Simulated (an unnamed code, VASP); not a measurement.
# Cross-check of Si between VASP and the unnamed code

Aim: how closely do two programs agree when they are given the same cell, functional and k mesh? The cell is taken from a series of VASP runs on this material, whose earlier steps may have relaxed, scaled or displaced it; both programs get it as it stands.

Program: the unnamed code. Level of theory: plane waves, with VASP 6.6.1 beside it; single point at LDA. Results are calculated unless marked as measured.

## (1) The starting structure

It takes space group I4_1/amd (No. 141, tetragonal). Conventional cell: a = 3.823 Å, b = 3.823 Å, c = 5.399 Å, α = 90.00°, β = 90.00°, γ = 90.00°. Si has 4 Si at 2.34 Å nearest.

## (2) the unnamed code: single point, LDA

The unnamed code runs on its default PAW (the set named soft_2) files.

A single point gives forces, pressure and levels at one fixed geometry, so differences don't come from the geometry; what else differs is listed under the comparison.

input.yaml

```yaml
crystal:
  lattice:
    - [3.8225565709, 0.0, 0.0]
    - [0.0, 3.8225565709, 0.0]
    - [0.0, 0.0, 5.3987380052]
  atoms:
    - { symbol: Si, position: [0.0, 0.0, 0.0] }
    - { symbol: Si, position: [0.5, 0.0, 0.25] }
    - { symbol: Si, position: [0.5, 0.5, 0.5] }
    - { symbol: Si, position: [0.0, 0.5, 0.75] }
hamiltonian:
  xc: lda
  pseudopotentials: { kind: paw }
kpoints:
  mp_grid: { grid: [7, 7, 5] }
scf:
  occupations: { method: gaussian, width: 0.02 }
  n_extra_bands: 5
output:
  forces: true
  stress: true
  eigenvalues: true
```

Launch:

```console
$ dft run input.yaml --threads 8 --pin off --max-ram 18432MiB --backend cpu --events-out ev --progress --plain --runs-dir out
```

Numbers of over 12 decimals in the logs are rounded to 6 here.

The program printed:

```text
scf.n_extra_bands = 5 over 8 filled bands (N_el = 16.0): the run solves 13 bands
Engine: dft, aarch64-unknown-linux-gnu
Pseudopotentials: kind: paw
Pseudopotential: Si, paw, valence charge 4, recommended cutoff 420 eV (normal), Si.paw
Functional definition: SPW92
  exchange = slater_x
  correlation = pw_c
Crystal: 4 atoms, lattice volume = 78.886 Å³
Basis set: ecut = 420 eV, 1523 PW (Γ)
Bands: 13, of which v1, the nominal top of the filled ones, is band 8 counted from 1 (7 counted from 0)
Symmetry: 32 space group operations
Space group: I41/amd (ITA 141), of the structure as read, at distance tolerance 4.3e-5 Å
k-points: 30 of 245
Non-local potential: Si, projectors of the file, l = 0: 2, l = 1: 2, l = 2: 2
PAW form: soft (Blöchl's): semilocal exchange-correlation on the pseudo side does not see the compensation charge
PAW frozen core: Si, regenerated for the run's functional, and the local potential with it (the file was generated under x = pbe(κ = 0.804, μ = 0.219515), c = pbe(β = 0.066725))
PAW one-centre angular grid: Si, 110 points (default); XC on 64 Gauss nodes
Initial density: superposition of atomic densities (neutral atoms: chi_scale 0, normalization atom), corrected by the library's trained network
Initial wavefunctions: pseudopotential atomic-orbital guess
Functional: x = slater, c = lda
SCF iter   1: F=—  HF=-2434.587832 eV  |F-HF|=—  |Δ(HF+E_count)|=         —  Δρ=4.17e-3  dr2=8.12e-3  ethr=1.77e-3  ⟨swp⟩=6.8  Hψ=2798  notcnv=0
preconditioner: auto → none  [insulator: Δε(μ)=0.450 eV  Ē_g=8.304 eV  σ=0.020 eV  W_gap=1.00  n_scr=14 (ndim 8)  ℏωp=16.7 eV  f_vac=0.000  D(μ)=0.00/eV (n_scr^D=0)  ε∞_Penn≈5.1]
SCF iter   2: F=—  HF=-2434.586623 eV  |F-HF|=—  |Δ(HF+E_count)|=   1.21e-3  Δρ=1.94e-3  dr2=1.72e-3  ethr=5.08e-5  ⟨swp⟩=2.3  Hψ=790  notcnv=0  defer=11
SCF iter   3: F=—  HF=-2434.586285 eV  |F-HF|=—  |Δ(HF+E_count)|=   3.38e-4  Δρ=7.71e-5  dr2=2.83e-6  ethr=1.07e-5  ⟨swp⟩=1.0  Hψ=367  notcnv=0  defer=13
SCF iter   4: F=—  HF=-2434.586285 eV  |F-HF|=—  |Δ(HF+E_count)|=   8.64e-8  Δρ=1.59e-5  dr2=1.70e-7  ethr=1.77e-8  ⟨swp⟩=2.0  Hψ=600  notcnv=0  defer=13
iter 5 did not close the SCF: its close was put off for the readings that it lacked (scf_convergence_deferred on its scf_iter line)
SCF iter   5: F=-2434.586285 eV  HF=-2434.586285 eV  |F-HF|=2.32e-9  |Δ(HF+E_count)|=   5.53e-8  Δρ=5.19e-6  dr2=1.07e-8  ethr=1.06e-9  ⟨swp⟩=2.2  Hψ=606  notcnv=0  defer=13
SCF iter   6: F=-2434.586285 eV  HF=-2434.586285 eV  |F-HF|=1.46e-11  |Δ(HF+E_count)|=   1.16e-9  Δρ=1.73e-7  dr2=3.06e-11  ethr=6.68e-11  ⟨swp⟩=4.9  Hψ=1634  notcnv=0
SCF 1 converged in 6 iterations: F = -2434.586285 eV  dr2 = 3.06e-11
  greatest PAW one-centre occupation: 0.641 electrons in one spin orbital (limit 2), on the Si atom at site 3 (counted from 0), in its partial waves of l = 0
SCF converged after 6 iterations
Free energy (F): -2434.586285 eV
Harris-Foulkes:  -2434.586285 eV  (|F-HF|=1.46e-11)
Internal energy: -2434.586285 eV  (E = F + TS)
E sigma→0 (E₀):  -2434.586285 eV
Fermi energy:    6.436604 eV
--- Per-component energies (eV) ---
  E_band       = 17.503252
  E_kinetic    = 162.907322
  E_local      = -111.960281  (includes V_loc(G=0)·N_el)
  E_nonlocal   = 108.504957
  E_hartree    = 29.411006
  E_xc         = -219.694460
  E_vxc        = -189.118169  (∫ρ·V_xc dr)
  E_paw        = -1944.729301  (= ΣΔE_a)
  E_vpaw       = -11.652658  (= ΣTr[D̂ρ^β])
  E_aug_tail   = 0.000022  (compensation charges beyond the density's cutoff)
  E_ewald      = -459.362874
  E_core_change = 0.337323  (= ΣΔE_core)
  E_smearing   = -0.000000  (= −TS)
  E_closure    = -0.000000  (closes the sum)
  Σ components = -2434.586285   (vs F -2434.586285, Δ=0.00e0)
--- Forces (eV/Å), atoms counted from 1 ---
  atom   1  Si    -0.00000000    -0.00000000    -0.00000000
  atom   2  Si     0.00000000    -0.00000000     0.00000000
  atom   3  Si    -0.00000000    -0.00000000    -0.00000000
  atom   4  Si     0.00000000    -0.00000000     0.00000000
  max |Σ_I F_I| component: 6.25e-17 eV/Å
--- Stress (GPa, compression-positive) ---
       -0.070147       0.000000      -0.000000
        0.000000      -0.070147      -0.000000
       -0.000000      -0.000000      -0.072806
  P = ⅓ Tr σ = -0.0710 GPa (-0.710 kbar)
--- Band table (eV; the first three rows and the last of 30) ---
  k-point 0: bands = [... 4 lower, 3.3123, 6.2078, 6.2078, 6.2167, 6.7805, 6.7805, 8.7393, 8.7444, ... 1 higher]
  k-point 1: bands = [... 4 lower, 3.4716, 5.2736, 5.6182, 5.6182, 6.6575, 7.3860, 8.3361, 9.5471, ... 1 higher]
  k-point 2: bands = [... 4 lower, 3.9421, 3.9421, 4.6928, 4.6928, 6.9537, 7.5783, 8.5091, 10.0258, ... 1 higher]
  k-point 29: bands = [... 4 lower, 1.8696, 2.1448, 2.8643, 3.1067, 8.5866, 9.5200, 9.7889, 10.7708, ... 1 higher]
```

It took 0.82 s on 8 threads of Arm Neoverse N1, shared host; peak memory 0.34 GiB; 3.9 s of CPU time.

The run ends at a pressure of -0.07 GPa.

## (3) VASP: single point, LDA

The same cell, functional (in two slightly different forms), mesh and smearing now go to VASP, with its own data sets and cutoff.

Lines of VASP's logs that name or quote its potential files are left out.

INCAR

```
SYSTEM = Si
PREC = Accurate
ENCUT = 420
EDIFF = 1E-06
NELM = 100
ISMEAR = 0
SIGMA = 0.02
LREAL = .FALSE.
ALGO = Normal
GGA = CA
NBANDS = 13
LWAVE = .FALSE.
LCHARG = .FALSE.
KPAR = 16
```

POSCAR

```
Si
1.0
    3.8225565709      0.0000000000      0.0000000000
    0.0000000000      3.8225565709      0.0000000000
    0.0000000000      0.0000000000      5.3987380052
Si
4
Direct
    0.0000000000      0.0000000000      0.0000000000
    0.5000000000      0.0000000000      0.2500000000
    0.5000000000      0.5000000000      0.5000000000
    0.0000000000      0.5000000000      0.7500000000
```

KPOINTS

```
Automatic mesh
0
Gamma
7 7 5
0 0 0
```

KPOINTS_OPT

```
Line mode
6
Line-mode
Reciprocal
  0.00000000   0.00000000   0.65000000
  0.00000000   0.00000000   1.00000000

  0.32500000   0.32500000   0.00000000
  0.50000000   0.50000000   0.00000000

  0.50000000   0.00000000   0.50000000
  0.00000000   0.50000000   0.50000000
```

PAW data sets: Si (LDA family, release 64).

Launch:

```console
$ mpirun -np 16 vasp_std
```

The program printed:

```text
[banner, memory and clock lines left out]
running   16 mpi-ranks, on    1 nodes
 distrk:  each k-point on    1 cores,   16 groups
 distr:  one band on    1 cores,    1 groups

 POSCAR found type information on POSCAR Si
 POSCAR found :  1 types and       4 ions
|                                                                             |
|           W    W    AA    RRRRR   N    N  II  N    N   GGGG   !!!           |
|           W    W   A  A   R    R  NN   N  II  NN   N  G    G  !!!           |
|           W    W  A    A  R    R  N N  N  II  N N  N  G       !!!           |
|           W WW W  AAAAAA  RRRRR   N  N N  II  N  N N  G  GGG   !            |
|           WW  WW  A    A  R   R   N   NN  II  N   NN  G    G                |
|           W    W  A    A  R    R  N    N  II  N    N   GGGG   !!!           |
|                                                                             |
|     For optimal performance we recommend to set                             |
|       NCORE = 2 up to number-of-cores-per-socket                            |
|     NCORE specifies how many cores store one orbital (NPAR=cpu/NCORE).      |
|     This setting can greatly improve the performance of VASP for DFT.       |
|     The default, NCORE=1 might be grossly inefficient on modern             |
|     multi-core architectures or massively parallel machines. Do your [...]  |
|     Unfortunately you need to use the default for GW and RPA                |
|     calculations (for HF NCORE is supported but not extensively tested      |
|     yet).                                                                   |
|                                                                             |

 LDA part: xc-table for (Slater(with rela. corr.)+CA(PZ))
 , standard interpolation
 POSCAR, INCAR and KPOINTS ok, starting setup
 FFT: planning ... GRIDC
 FFT: planning ... GRID_SOFT
 FFT: planning ... GRID
 WAVECAR not read
 entering main loop
       N       E                     dE             d eps       ncg     rms          rms(c)
DAV:   1     0.231685387918E+02    0.23169E+02   -0.53023E+03   780   0.827E+02
DAV:   2    -0.222784986580E+02   -0.45447E+02   -0.41011E+02  1046   0.125E+02
DAV:   3    -0.243434561465E+02   -0.20650E+01   -0.20441E+01  1035   0.266E+01
DAV:   4    -0.243751721321E+02   -0.31716E-01   -0.31698E-01   971   0.427E+00
DAV:   5    -0.243758668151E+02   -0.69468E-03   -0.69441E-03  1077   0.549E-01    0.721E+00
DAV:   6    -0.240010849287E+02    0.37478E+00   -0.17922E-01   865   0.221E+00    0.435E+00
DAV:   7    -0.238320966304E+02    0.16899E+00   -0.34169E-01   865   0.309E+00    0.321E-01
DAV:   8    -0.238323604873E+02   -0.26386E-03   -0.22927E-02   940   0.947E-01    0.880E-02
DAV:   9    -0.238322796997E+02    0.80788E-04   -0.73495E-04  1020   0.167E-01    0.789E-02
DAV:  10    -0.238323041739E+02   -0.24474E-04   -0.63790E-05   965   0.520E-02    0.720E-02
DAV:  11    -0.238323050196E+02   -0.84574E-06   -0.30556E-06   967   0.119E-02
   1 F= -.23832305E+02 E0= -.23832305E+02  d E =-.320907E-21
 Start KPOINTS_OPT (optional k-point list driver)
k-point batch [1-18\18]
       N       E                     dE             ncg
DAV:   1     0.146189388416E+04   -0.46937E+04      468
DAV:   2     0.690194488133E+03   -0.77170E+03      661
DAV:   3     0.654227727192E+03   -0.35967E+02      576
DAV:   4     0.653649153146E+03   -0.57857E+00      605
DAV:   5     0.653637535906E+03   -0.11617E-01      627
DAV:   6     0.653637194589E+03   -0.34132E-03      622
DAV:   7     0.653637189882E+03   -0.47062E-05      568
DAV:   8     0.653637189715E+03   -0.16774E-06      464
```

Parts of OUTCAR (step 3):

```text
ion  position               nearest neighbor table
   1  0.000  0.000  0.000-   2 2.34   4 2.34   4 2.34   2 2.34
   2  0.500  0.000  0.250-   1 2.34   3 2.34   3 2.34   1 2.34
   3  0.500  0.500  0.500-   2 2.34   4 2.34   2 2.34   4 2.34
   4  0.000  0.500  0.750-   1 2.34   3 2.34   1 2.34   3 2.34

  LATTYP: Found a simple tetragonal cell.
 ALAT       =     3.8225565709
 C/A-ratio  =     1.4123369805

 Subroutine GETGRP returns: Found 16 space group operations
 (whereof  8 operations were pure point group operations)

The static configuration has the point symmetry D_2d.
 The point group associated with its full space group is D_4h.

 Found     30 irreducible k-points:

   k-points           NKPTS =     30   k-points in BZ     NKDIM =     30   number of bands    NBANDS=     13

   dimension x,y,z NGX =    28 NGY =   28 NGZ =   36
   dimension x,y,z NGXF=    56 NGYF=   56 NGZF=   72

   ENCUT  =  420.0 eV  30.87 Ry    5.56 a.u.   6.39  6.39  9.02*2*pi/ulx,y,z

   NELECT =      16.0000    total number of electrons

 k-points in reciprocal lattice and weights: Automatic mesh
   0.00000000  0.00000000  0.00000000       0.004
   0.14285714  0.00000000  0.00000000       0.016
   0.28571429  0.00000000  0.00000000       0.016
   0.42857143  0.00000000  0.00000000       0.016
   0.14285714  0.14285714  0.00000000       0.016
   0.28571429  0.14285714  0.00000000       0.033
   0.42857143  0.14285714  0.00000000       0.033
   0.28571429  0.28571429  0.00000000       0.016
   0.42857143  0.28571429  0.00000000       0.033
[...]
0.42857143  0.28571429  0.40000000       0.065
   0.42857143  0.42857143  0.40000000       0.033

 average (electrostatic) potential at core
       1 -84.7201       2 -84.7201       3 -84.7201       4 -84.7201

 E-fermi :   6.0573

 k-point     1 :       0.0000    0.0000    0.0000
  band No.  band energies     occupation
    ...
      4       3.0263      2.00000
      5       3.0263      2.00000
      6       5.9227      2.00000
      7       5.9227      2.00000
      8       5.9316      2.00000
      9       6.4932      0.00000
     10       6.4932      0.00000
     11       8.4524      0.00000
     12       8.4576      0.00000
     13       8.4576      0.00000

 k-point     2 :       0.1429    0.0000    0.0000
  band No.  band energies     occupation
    ...
      4       2.1743      2.00000
      5       3.1706      2.00000
      6       4.6379      2.00000
      7       5.2472      2.00000
      8       5.8385      2.00000
      9       6.6613      0.00000
     10       7.9540      0.00000
     11       8.6419      0.00000
     12       8.7632      0.00000
     13       8.7942      0.00000

 k-point     3 :       0.2857    0.0000    0.0000
  band No.  band energies     occupation
    ...
      4       1.4300      2.00000
      5       2.7696      2.00000
      6       3.5871      2.00000
      7       3.9147      2.00000
      8       5.5225      2.00000
      9       7.1490      0.00000
     10       8.9620      0.00000
     11       9.1934      0.00000
     12       9.4372      0.00000
     13      10.6970      0.00000

  Total       -0.0132004     -0.0132004     -0.0136532      0.0000000      0.0000000      0.0000000
  in kB       -0.2680996     -0.2680996     -0.2772967      0.0000000      0.0000000      0.0000000
  external PRESSURE =      -0.2711653 kB  Pullay stress =       0.0000000 kB

  energy-cutoff  :      420.00
  volume of cell :       78.89
      direct lattice vectors                 reciprocal lattice vectors
     3.822556571  0.000000000  0.000000000     0.261605023  0.000000000  0.000000000
     0.000000000  3.822556571  0.000000000     0.000000000  0.261605023  0.000000000
     0.000000000  0.000000000  5.398738005     0.000000000  0.000000000  0.185228474

 POSITION                                       TOTAL-FORCE (eV/Angst)
 -----------------------------------------------------------------------------------
      0.00000      0.00000      0.00000         0.000000     -0.000000     -0.000000
      1.91128      0.00000      1.34968        -0.000000      0.000000     -0.000000
      1.91128      1.91128      2.69937         0.000000     -0.000000      0.000000
      0.00000      1.91128      4.04905        -0.000000      0.000000      0.000000
 -----------------------------------------------------------------------------------
    total drift:                               -0.000000      0.000000      0.000000

  FREE ENERGIE OF THE ION-ELECTRON SYSTEM (eV)
  ---------------------------------------------------
  free  energy   TOTEN  =       -23.8323050196 eV

  energy  without entropy=      -23.8323050196  energy(sigma->0) =      -23.83230502

[... 3 further parts left out ...]
```

The run ends at a pressure of -0.03 GPa.

## (4) Comparison

Known differences besides the potentials themselves: the two LDA forms differ slightly; VASP's log shows a relativistic correction to its local exchange, the unnamed code's none. Total energies have different zeros and are not compared.

Compared:

```tsv
quantity	unnamed code	VASP	difference
pressure (GPa)	-0.07	-0.03	-0.04
gap on the k mesh (eV)	0.441	0.429	+0.012
```

A gap on the mesh is an upper bound, since the band edges may lie between its points. The unnamed code's pressure holds a Pulay correction of 0.05 GPa; VASP's holds none.

## (5) Results

| Property | Result |
| --- | --- |
| difference in gap on the k mesh (single point, LDA) | 0.012 eV |

**Reading.** The difference in gap on the k mesh is 0.012 eV (single point, LDA), within the 0.08 eV picked in this series as the mark of a large difference. How closely two codes agree says nothing of how well the functional describes the real material.

## Going back: two gaps read on unlike k points

Besides its 7×7×5 mesh, VASP's single point in step 3 was given 18 more k points in KPOINTS_OPT, and its gap of 0.429 eV was read over all of them. It found its conduction bottom at (0, 0, 0.86), off the mesh. The unnamed code's gap is read on the mesh alone, so a comparison of the two mixes the programs' difference with one of sampling.

Below, "first run" is VASP's single point in step 3. The rerun leaves KPOINTS_OPT out, so that both programs see the same points.

Started by `mpirun -np 16 vasp_std`, the last run ends with:

```text
DAV:   9    -0.238322796997E+02    0.80788E-04   -0.73495E-04  1020   0.167E-01    0.789E-02
DAV:  10    -0.238323041739E+02   -0.24474E-04   -0.63790E-05   965   0.520E-02    0.720E-02
DAV:  11    -0.238323050196E+02   -0.84566E-06   -0.30556E-06   967   0.119E-02
   1 F= -.23832305E+02 E0= -.23832305E+02  d E =-.320907E-21
```

The runs side by side:

| run | k mesh | extra k points | gap (eV) |
| --- | --- | --- | --- |
| first run | 7×7×5 | 18 | 0.429 |
| the same again | 7×7×5 | 18 | 0.429 |
| rerun | 7×7×5 | 0 | 0.439 |

The first run was on 16 MPI ranks of Intel Xeon Platinum 8488C (Sapphire Rapids), shared host. The later ones used another build of VASP 6.6.1, on AMD EPYC (Zen 4) in virtual machines on shared hosts.

On the mesh alone VASP's gap is 0.439 eV. The first run's 0.429 eV is the better estimate of the gap itself, since it saw more of the zone, but only the rerun's can be set beside the unnamed code's (differences are the unnamed code less VASP):

| gap (eV) | unnamed code | VASP, first | VASP, rerun | difference, first | difference, rerun |
| --- | --- | --- | --- | --- | --- |
| LDA single point (step 3) | 0.441 | 0.429 | 0.439 | +0.012 | +0.002 |

For this pair, the last column replaces the difference in the gap given above, and any verdict drawn from it.

[Lines on the potential files, build, host, timing and source positions are cut from VASP's logs without a mark.]

[Logs are printed without paths, hosts, clocks, repeated set-up lines and the standing remarks that a program may print on its own settings, such as how far it seeks lower states.]

[Hosts, paths, dates, database ids (printed as entryN), source tags and the programs' standing remarks are cut or masked in the printed files.]
